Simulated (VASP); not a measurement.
# Rhodium: structure and properties in VASP

Wanted: the relaxed cell of Rhodium and its properties. The steps: first try, relaxing cell and atoms (r2SCAN + rVV10), second relaxation, density, ELF and potential (r2SCAN + rVV10), band structure (r2SCAN + rVV10), density of states (r2SCAN + rVV10), volume scan with r2SCAN + rVV10, fit for r2SCAN + rVV10 and independent-particle dielectric function (r2SCAN + rVV10). Left out of this account: at least 1 further run (phonons: it ended without a result to show). The start is a cell from a database of measured crystal structures.

Program: VASP 6.6.1. Level of theory: r2SCAN with rVV10; plane waves and PAW (Rh_pv). Results are calculated unless marked as measured.

## 1. Starting point

Before any relaxation, the start is as follows. Symmetry: Fm-3m, No. 225, cubic system. The conventional cell has a = 3.803 Å, b = 3.803 Å, c = 3.803 Å, α = 90.00°, β = 90.00°, γ = 90.00°. Nearest to Rh lie 12 Rh at 2.69 Å.

As a file:

```
Rh
1.0
     0.00000    1.90155    1.90155
     1.90155    0.00000    1.90155
     1.90155    1.90155    0.00000
Rh
1
Cartesian
  0.0000 0.0000 0.0000
```

## 2. First try

This run is made with a changed input; what comes of it follows.

Contents of INCAR:

```
SYSTEM = Rh
PREC = Accurate
ENCUT = 400
EDIFF = 1E-06
NELM = 76
ISMEAR = 1
SIGMA = 0.2
LREAL = .FALSE.
ALGO = Normal
METAGGA = R2SCAN
LUSE_VDW = .TRUE.
IVDW_NL = 2
BPARAM = 11.95
CPARAM = 0.0093
LASPH = .TRUE.
NBANDS = 13
LORBIT = 11
LWAVE = .FALSE.
LCHARG = .FALSE.
KPAR = 2
IBRION = 2
NSW = 30
ISIF = 3
EDIFFG = -0.01
IVDW = 99
```

Contents of POSCAR:

```
Rh
1.0
    0.0000000000      1.9015500000      1.9015500000
    1.9015500000      0.0000000000      1.9015500000
    1.9015500000      1.9015500000      0.0000000000
Rh
1
Direct
    0.0000000000      0.0000000000      0.0000000000
```

Contents of KPOINTS:

```
Automatic mesh
0
Gamma
12 12 12
0 0 0
```

Potentials, in the order of the species: Rh_pv (PBE family, release 64).

On the command line:

```bash
> mpirun -np 2 vasp_std
```

Log:

```text
[banner, memory and clock lines left out]
running    2 mpi-ranks, on    1 nodes
 distrk:  each k-point on    1 cores,    2 groups
 distr:  one band on    1 cores,    1 groups

 POSCAR found type information on POSCAR Rh
 POSCAR found :  1 types and       1 ions
|                                                                             |
|               ----> ADVICE to this user running VASP <----                  |
|                                                                             |
|     You have switched on vdW-DFT.                                           |
|     This routine was written and supplied by Jiri Klimes. We recommend      |
|     that you carefully read and cite the following publications:            |
|       J. Klimes, D.R. Bowler, A. Michelides                                 |
|          J. Phys.: Cond Matt. 22 022201 (2010)                              |
|       J. Klimes, D.R. Bowler, A. Michelides                                 |
|          Phys. Rev. B. 83, 195131 (2011)                                    |
|     and references therein.                                                 |
|                                                                             |

|                                                                             |
|               ----> ADVICE to this user running VASP <----                  |
|                                                                             |
|     You enforced a specific xc type in the INCAR file but a different       |
|     [... a line on the potential file left out ...]
|     I HOPE YOU KNOW WHAT YOU ARE DOING!                                     |
|                                                                             |

 LDA part: xc-table for (None), standard interpolation
 POSCAR, INCAR and KPOINTS ok, starting setup
 FFT: planning ... GRIDC
 FFT: planning ... GRID_SOFT
 FFT: planning ... GRID
 WAVECAR not read
 entering main loop
       N       E                     dE             d eps       ncg     rms          rms(c)
Total rVV10 correction in eV:      0.3197542    15.8182988
Total rVV10 correction in eV:      0.3197542    15.8182988
DAV:   1     0.832476509129E+02    0.83248E+02   -0.78711E+03  1906   0.104E+03
DAV:   2    -0.275804905369E+02   -0.11083E+03   -0.10560E+03  1997   0.323E+02
DAV:   3    -0.288668408656E+02   -0.12864E+01   -0.12844E+01  2252   0.398E+01
DAV:   4    -0.288720440357E+02   -0.52032E-02   -0.52026E-02  2137   0.261E+00
DAV:   5    -0.288720885419E+02   -0.44506E-04   -0.44506E-04  2162   0.211E-01    0.130E+01
Total rVV10 correction in eV:      0.2981941    15.8182993
Total rVV10 correction in eV:      0.2981941    15.8182993
DAV:   6    -0.238407489981E+02    0.50313E+01   -0.44399E+00  1897   0.295E+01    0.249E+00
Total rVV10 correction in eV:      0.2994207    15.8182993
Total rVV10 correction in eV:      0.2994207    15.8182993
DAV:   7    -0.238421260748E+02   -0.13771E-02   -0.59059E-02  1947   0.349E+00    0.166E+00
Total rVV10 correction in eV:      0.2972657    15.8182993
Total rVV10 correction in eV:      0.2972657    15.8182993
DAV:   8    -0.238404878771E+02    0.16382E-02   -0.41188E-03  1972   0.819E-01    0.352E-01
Total rVV10 correction in eV:      0.2964335    15.8182993
Total rVV10 correction in eV:      0.2964335    15.8182993
DAV:   9    -0.238405787378E+02   -0.90861E-04   -0.67268E-04  1997   0.315E-01    0.264E-02
Total rVV10 correction in eV:      0.2962985    15.8182993
Total rVV10 correction in eV:      0.2962985    15.8182993
DAV:  10    -0.238406171742E+02   -0.38436E-04   -0.11826E-04  1967   0.136E-01    0.337E-02
Total rVV10 correction in eV:      0.2963897    15.8182993
Total rVV10 correction in eV:      0.2963897    15.8182993
DAV:  11    -0.238406058565E+02    0.11318E-04   -0.10911E-05  1927   0.453E-02    0.105E-03
Total rVV10 correction in eV:      0.2963970    15.8182993
Total rVV10 correction in eV:      0.2963970    15.8182993
DAV:  12    -0.238406058525E+02    0.39604E-08   -0.21099E-07  1061   0.570E-03
Total rVV10 correction in eV:      0.2963926    15.8182993
Total rVV10 correction in eV:      0.2963926    15.8182993
Total rVV10 correction in eV:      0.2963943    15.8182993
Total rVV10 correction in eV:      0.2963943    15.8182993
   1 F= -.23840606E+02 E0= -.23841693E+02  d E =-.238406E+02
 curvature:   0.00 expect dE= 0.000E+00 dE for cont linesearch  0.000E+00
 trial: gam= 0.00000 g(F)=  0.352E-63 g(S)=  0.120E-01 ort = 0.000E+00 (trialstep = 0.100E+01)
 search vector abs. value=  0.120E-01
 bond charge predicted
       N       E                     dE             d eps       ncg     rms          rms(c)
Total rVV10 correction in eV:      0.2967293    15.8182993
Total rVV10 correction in eV:      0.2967293    15.8182993
DAV:   1    -0.243518521329E+02   -0.51125E+00   -0.68432E+00  1872   0.395E+01    0.571E+00
Total rVV10 correction in eV:      0.2852251    15.8182998
Total rVV10 correction in eV:      0.2852251    15.8182998
DAV:   2    -0.238313298567E+02    0.52052E+00   -0.91234E-01  1882   0.141E+01    0.879E-01
Total rVV10 correction in eV:      0.2851628    15.8182999
Total rVV10 correction in eV:      0.2851628    15.8182999
DAV:   3    -0.238280101540E+02    0.33197E-02   -0.21743E-02  1947   0.182E+00    0.497E-01
Total rVV10 correction in eV:      0.2867132    15.8182999
Total rVV10 correction in eV:      0.2867132    15.8182999
DAV:   4    -0.238295931809E+02   -0.15830E-02   -0.14101E-03  1907   0.450E-01    0.153E-01
Total rVV10 correction in eV:      0.2875547    15.8182999
Total rVV10 correction in eV:      0.2875547    15.8182999
DAV:   5    -0.238297605774E+02   -0.16740E-03   -0.67378E-04  2022   0.343E-01    0.325E-02
Total rVV10 correction in eV:      0.2875719    15.8182999
Total rVV10 correction in eV:      0.2875719    15.8182999
DAV:   6    -0.238297363585E+02    0.24219E-04   -0.11584E-05  1932   0.440E-02    0.805E-03
Total rVV10 correction in eV:      0.2876196    15.8182999
Total rVV10 correction in eV:      0.2876196    15.8182999
DAV:   7    -0.238297326053E+02    0.37533E-05   -0.24379E-06  1992   0.210E-02    0.204E-03
Total rVV10 correction in eV:      0.2876124    15.8182999
Total rVV10 correction in eV:      0.2876124    15.8182999
DAV:   8    -0.238297334641E+02   -0.85886E-06   -0.48635E-08   941   0.300E-03
Total rVV10 correction in eV:      0.2876150    15.8182999
Total rVV10 correction in eV:      0.2876150    15.8182999
Total rVV10 correction in eV:      0.2876139    15.8182999
Total rVV10 correction in eV:      0.2876139    15.8182999
   2 F= -.23829733E+02 E0= -.23830725E+02  d E =0.108724E-01
 trial-energy change:    0.010872  1 .order    0.011344   -0.011973    0.034662
 step:   0.2687(harm=  0.2567)  dis= 0.00000  next Energy=   -23.842223 (dE=-0.162E-02)
 bond charge predicted
       N       E                     dE             d eps       ncg     rms          rms(c)
Total rVV10 correction in eV:      0.2873748    15.8182999
Total rVV10 correction in eV:      0.2873748    15.8182999
DAV:   1    -0.241412924166E+02   -0.31156E+00   -0.38236E+00  1872   0.300E+01    0.373E+00
Total rVV10 correction in eV:      0.2965993    15.8182997
Total rVV10 correction in eV:      0.2965993    15.8182997
DAV:   2    -0.238393302628E+02    0.30196E+00   -0.57153E-01  1872   0.108E+01    0.837E-01
Total rVV10 correction in eV:      0.2960319    15.8182997
Total rVV10 correction in eV:      0.2960319    15.8182997
DAV:   3    -0.238407901746E+02   -0.14599E-02   -0.69791E-03  1927   0.913E-01    0.512E-01
Total rVV10 correction in eV:      0.2945642    15.8182997
Total rVV10 correction in eV:      0.2945642    15.8182997
DAV:   4    -0.238422248404E+02   -0.14347E-02   -0.87766E-04  1932   0.357E-01    0.796E-02
Total rVV10 correction in eV:      0.2942545    15.8182997
Total rVV10 correction in eV:      0.2942545    15.8182997
DAV:   5    -0.238422219481E+02    0.28923E-05   -0.15630E-04  2067   0.165E-01    0.321E-02
Total rVV10 correction in eV:      0.2940559    15.8182997
Total rVV10 correction in eV:      0.2940559    15.8182997
DAV:   6    -0.238422355205E+02   -0.13572E-04   -0.30676E-05  1912   0.701E-02    0.130E-02
Total rVV10 correction in eV:      0.2940457    15.8182997
Total rVV10 correction in eV:      0.2940457    15.8182997
DAV:   7    -0.238422384512E+02   -0.29307E-05   -0.10135E-06  1564   0.134E-02    0.190E-03
Total rVV10 correction in eV:      0.2940462    15.8182997
Total rVV10 correction in eV:      0.2940462    15.8182997
DAV:   8    -0.238422383124E+02    0.13877E-06   -0.62522E-08   936   0.317E-03
Total rVV10 correction in eV:      0.2940464    15.8182997
Total rVV10 correction in eV:      0.2940464    15.8182997
Total rVV10 correction in eV:      0.2940464    15.8182997
Total rVV10 correction in eV:      0.2940464    15.8182997
   3 F= -.23842238E+02 E0= -.23843301E+02  d E =-.163246E-02
 curvature:  -0.13 expect dE=-0.432E-07 dE for cont linesearch -0.432E-07
 trial: gam=-0.00527 g(F)=  0.142E-62 g(S)=  0.336E-06 ort = 0.635E-04 (trialstep = 0.854E+00)
 search vector abs. value=  0.109E-09
 reached required accuracy - stopping structural energy minimisation
```

Run time: 54 s. Hardware: 2 MPI ranks of Intel Xeon 6975P-C (Granite Rapids), shared host; peak memory 0.32 GiB.

The logs omit lines about the potential files and the build; timing stands in the text.

From OUTCAR (step 2):

```text
ion  position               nearest neighbor table
   1  0.000  0.000  0.000-

  LATTYP: Found a face centered cubic cell.
 ALAT       =     3.8031000000

 Subroutine GETGRP returns: Found 48 space group operations
 (whereof 48 operations were pure point group operations)

The static configuration has the point symmetry O_h .

 Found     72 irreducible k-points:

   k-points           NKPTS =     72   k-points in BZ     NKDIM =     72   number of bands    NBANDS=     13

   dimension x,y,z NGX =    18 NGY =   18 NGZ =   18
   dimension x,y,z NGXF=    36 NGYF=   36 NGZF=   36

   ENCUT  =  400.0 eV  29.40 Ry    5.42 a.u.   4.39  4.39  4.39*2*pi/ulx,y,z

   NELECT =      15.0000    total number of electrons

 k-points in reciprocal lattice and weights: Automatic mesh
   0.00000000  0.00000000  0.00000000       0.001
   0.08333333  0.00000000  0.00000000       0.005
   0.16666667  0.00000000  0.00000000       0.005
   0.25000000  0.00000000  0.00000000       0.005
   0.33333333  0.00000000  0.00000000       0.005
   0.41666667  0.00000000  0.00000000       0.005
   0.50000000  0.00000000  0.00000000       0.002
   0.08333333  0.08333333  0.00000000       0.003
   0.16666667  0.08333333  0.00000000       0.014
[...]
-0.33333333  0.50000000  0.16666667       0.007
  -0.25000000  0.50000000  0.25000000       0.003

 average (electrostatic) potential at core
       1 -75.7691

 E-fermi :  11.9435

 k-point     1 :       0.0000    0.0000    0.0000
  band No.  band energies     occupation
    ...
      5       8.6830      2.00000
      6       8.6831      2.00000
      7       8.6831      2.00000
      8      10.8250      2.00000
      9      10.8250      2.00000
     10      28.6160      0.00000
     11      29.2410      0.00000
     12      34.4281      0.00000
     13      34.4281      0.00000

 k-point     2 :       0.0833    0.0000    0.0000
  band No.  band energies     occupation
    ...
      5       8.5567      2.00000
      6       8.7948      2.00000
      7       8.7948      2.00000
      8      10.7656      2.00000
      9      10.7656      2.00000
     10      29.0316      0.00000
     11      29.2409      0.00000
     12      32.9972      0.00000
     13      34.8539      0.00000

 k-point     3 :       0.1667    0.0000    0.0000
  band No.  band energies     occupation
    ...
      5       8.3364      2.00000
      6       9.0174      2.00000
      7       9.0174      2.00000
      8      10.7199      2.00000
      9      10.7199      2.00000
     10      29.2405      0.00000
     11      29.9003      0.00000
     12      30.5522      0.00000
     13      36.0351      0.00000

  Total       -0.0015246     -0.0015246     -0.0015246      0.0000000      0.0000000     -0.0000000
  in kB       -0.1796342     -0.1796342     -0.1796342      0.0000000      0.0000000     -0.0000000
  external PRESSURE =      -0.1796342 kB  Pullay stress =       0.0000000 kB

  energy-cutoff  :      400.00
  volume of cell :       13.60
      direct lattice vectors                 reciprocal lattice vectors
    -0.000000000  1.894460808  1.894460808    -0.263927339  0.263927339  0.263927339
     1.894460808 -0.000000000  1.894460808     0.263927339 -0.263927339  0.263927339
     1.894460808  1.894460808  0.000000000     0.263927339  0.263927339 -0.263927339

 POSITION                                       TOTAL-FORCE (eV/Angst)
 -----------------------------------------------------------------------------------
      0.00000      0.00000      0.00000         0.000000      0.000000     -0.000000
 -----------------------------------------------------------------------------------
    total drift:                                0.000000     -0.000000     -0.000000

  FREE ENERGIE OF THE ION-ELECTRON SYSTEM (eV)
  ---------------------------------------------------
  free  energy   TOTEN  =       -23.8422383124 eV

  energy  without entropy=      -23.8454270576  energy(sigma->0) =      -23.84330123

 reached required accuracy - stopping structural energy minimisation

 total charge
# of ion       s       p       d       tot
------------------------------------------
    1        0.435   6.311   7.087  13.832

[... 3 further parts left out ...]
```

The run converged. In volume (within 0.3 %) and energy (within 2 meV an atom) it ends like the sound relaxation.

Settings moved from the usual: NELM = 76, NSW = 30 and IVDW = 99.

## A fault in the set-up: too low a cutoff for the pressure

The scan discussed here is from a later part, so its input isn't shown above.

This study has ENCUT = 400 eV for its scan of the volume. The stress converges more slowly with the cutoff than energy differences do. VASP takes it at a fixed set of plane waves, and what an incomplete set leaves out, the Pulay stress, makes the pressure too low and a relaxed cell too small. VASP doesn't warn of that. The scan shows it: its pressures should equal -dE/dV of its own energies, but lie 1.3 GPa below on average.

The scan's 7 single points are repeated at higher cutoffs. Changes from the first run's INCAR to the rerun's:

```diff
-ENCUT = 400
+ENCUT = 680
```

Started by `mpirun -np 2 vasp_std`, the last run ends with:

```text
DAV:  10    -0.238047069071E+02   -0.48237E-04   -0.14908E-04  1982   0.153E-01    0.309E-02
Total rVV10 correction in eV:      0.3064550    15.8182986
Total rVV10 correction in eV:      0.3064550    15.8182986
DAV:  11    -0.238046958777E+02    0.11029E-04   -0.12342E-05  1927   0.486E-02    0.110E-03
Total rVV10 correction in eV:      0.3064616    15.8182986
Total rVV10 correction in eV:      0.3064616    15.8182986
DAV:  12    -0.238046959352E+02   -0.57557E-07   -0.19466E-07  1101   0.546E-03
Total rVV10 correction in eV:      0.3064580    15.8182986
Total rVV10 correction in eV:      0.3064580    15.8182986
Total rVV10 correction in eV:      0.3064587    15.8182986
Total rVV10 correction in eV:      0.3064587    15.8182986
   1 F= -.23804696E+02 E0= -.23805864E+02  d E =0.350488E-02
```

The runs side by side (E is the free energy, in a Birch-Murnaghan fit):

| run | ENCUT (eV) | pressure less -dE/dV (GPa) | volume at zero pressure (Å³/atom) | volume at the energy's minimum (Å³/atom) | wall time |
| --- | --- | --- | --- | --- | --- |
| first runs | 400 | -1.26 | 13.593 | 13.650 | 2.4 min on 2 ranks, 7 runs |
| the same again | 400 | -1.26 | 13.593 | 13.650 | 3.6 min on 2 ranks, 7 runs |
| test | 520 | -0.11 | 13.644 | 13.650 | 5.4 min on 2 ranks, 7 runs |
| rerun | 680 | -0.05 | 13.646 | 13.649 | 8 min on 2 ranks, 7 runs |

The last two rows agree within 0.002 Å³/atom and 0.06 GPa, so the tabulated values have converged to about that. The first runs were on 2 MPI ranks of Intel Xeon 6975P-C (Granite Rapids), shared host. The later ones used another build of VASP 6.6.1, on AMD EPYC (Zen 3 and Zen 4) in virtual machines on shared hosts, so their times compare only roughly.

At the higher cutoff the two pressures agree within 0.06 GPa on average. The volume at zero pressure goes from 13.593 to 13.646 Å³/atom, while the volume at the energy's minimum goes from 13.650 to 13.649 Å³/atom. So pressures above at the first cutoff are too low by about 1.2 GPa, and a cell relaxed on them is too small by about 0.4 % in volume. The properties computed on that cell weren't redone in this section.

(Continued in part 2 of 6.)

[Lines on the potential files, build, host, timing and source positions are cut from VASP's logs without a mark.]

[Logs are printed without paths, hosts, clocks, repeated set-up lines and the standing remarks that a program may print on its own settings, such as how far it seeks lower states.]

[Hosts, paths, dates, database ids (printed as entryN), source tags and the programs' standing remarks are cut or masked in the printed files.]

[In band tables of VASP the shares of atoms and orbitals are scaled to a sum of 1 inside the atoms' spheres.]
